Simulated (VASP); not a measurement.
**SbW2: relaxation of cell and atoms with rev-vdW-DF2**

Crystal: SbW2.

```
Sb W
1.0
     0.00000    3.13301    3.13301
     3.13301    0.00000    3.13301
     3.13301    3.13301    0.00000
Sb W
1 2
Direct
  0.50000 0.50000 0.50000
  0.25000 0.25000 0.25000
  0.75000 0.75000 0.75000
```

The cell was built by a generator and needn't be a form met in nature.

```json
{
 "Program": "VASP 6.6.1",
 "Task": "relaxation of cell and atoms",
 "Functional": "rev-vdW-DF2",
 "Potentials or basis": "VASP PAW PBE potentials, release 64 (Sb, W_sv)",
 "Cutoff": "600 eV",
 "k mesh": "7 × 7 × 7",
 "Occupations": "fermi-dirac, width 0.05 eV",
 "Spin": "no spin polarisation",
 "Further INCAR settings": "ALGO = Fast; EDIFF = 1e-06; IBRION = 2; EDIFFG = -0.02; NSW = 60; ISIF = 3"
}
```

The relaxed volume is 20.29 Å³/atom. The relaxed cell is a = 4.415 Å, b = 4.415 Å, c = 4.415 Å, α = 60.00°, β = 60.00°, γ = 60.00°. The space group after relaxing (to 0.05 Å) is Fm-3m (No. 225), the energy gained by relaxing is 1.2 meV/atom and the ionic steps are 3. The pressure after relaxing is 0.0 GPa.

Step by step:
| step | energy change (eV) | largest force (eV/Å) | pressure (GPa) | volume (Å³) |
| --- | --- | --- | --- | --- |
| 1 | 0.0000 | 0.0000 | -1.84 | 61.51 |
| 2 | 0.0155 | 0.0000 | 4.44 | 59.44 |
| 3 | -0.0037 | 0.0000 | -0.01 | 60.86 |

Final structure:
```
Sb W
1.0
     0.00000    3.12205    3.12205
     3.12205    0.00000    3.12205
     3.12205    3.12205    0.00000
Sb W
1 2
Direct
  0.50000 0.50000 0.50000
  0.25000 0.25000 0.25000
  0.75000 0.75000 0.75000
```

Levels at points of the mesh, in eV from the Fermi level:
```tsv
k point	band 14	band 15	band 16	band 17	band 18	band 19	band 20
(0.00, 0.00, 0.00)	-3.06	0.83	1.68	1.68	1.68	3.56	3.56
```

Run time: 3.6 min on 1 thread of Intel(R) Xeon(R) 6975P-C (Granite Rapids) (shared host), peak memory 0.48 GiB.

Caveat: the bands computed are all filled at some k points, so no gap is given; the PAW data sets were made with another functional, which shifts forces and pressure a little. Spin-orbit coupling is left out, which matters for the levels of Sb, W.

A closer look at the VASP input:

There is a warning in the output of the VASP run above:

```
Your highest band is occupied at some k-points! Unless you are
performing a calculation for an insulator or semiconductor, without
unoccupied bands, you have included TOO FEW BANDS!! Please increase
the parameter NBANDS in file INCAR to ensure that the highest band
is unoccupied at all k-points. It is always recommended to include
a few unoccupied bands to accelerate the convergence of
molecular-dynamics runs (even for insulators or semiconductors),
since the presence of unoccupied bands improves wavefunction
prediction and helps to suppress 'band-crossings'.
```

With 20 bands the highest one wasn't always empty. A run without an empty band can't tell whether further states should be occupied, and if they should, its results are off.

The run was repeated with this line in the INCAR, and nothing else changed:

```
NBANDS = 28
```

The warning no longer appears.

|  | first run | second run |
| --- | --- | --- |
| relaxed volume per atom (Å³) | 20.29 | 20.29 |
| relaxed length of the first cell vector (Å) | 4.415 | 4.415 |

Here the values hardly move, which could only be known by checking.

Both runs used VASP 6.6.1, the later one in a build with local bug fixes. The second took 18 min on one core of an Intel Xeon Platinum 8375C, on a shared host.

The run was launched with:

```sh
cat potpaw_PBE.64/Sb/POTCAR potpaw_PBE.64/W_sv/POTCAR > POTCAR
mpirun -np 1 vasp_std > vasp.out
```
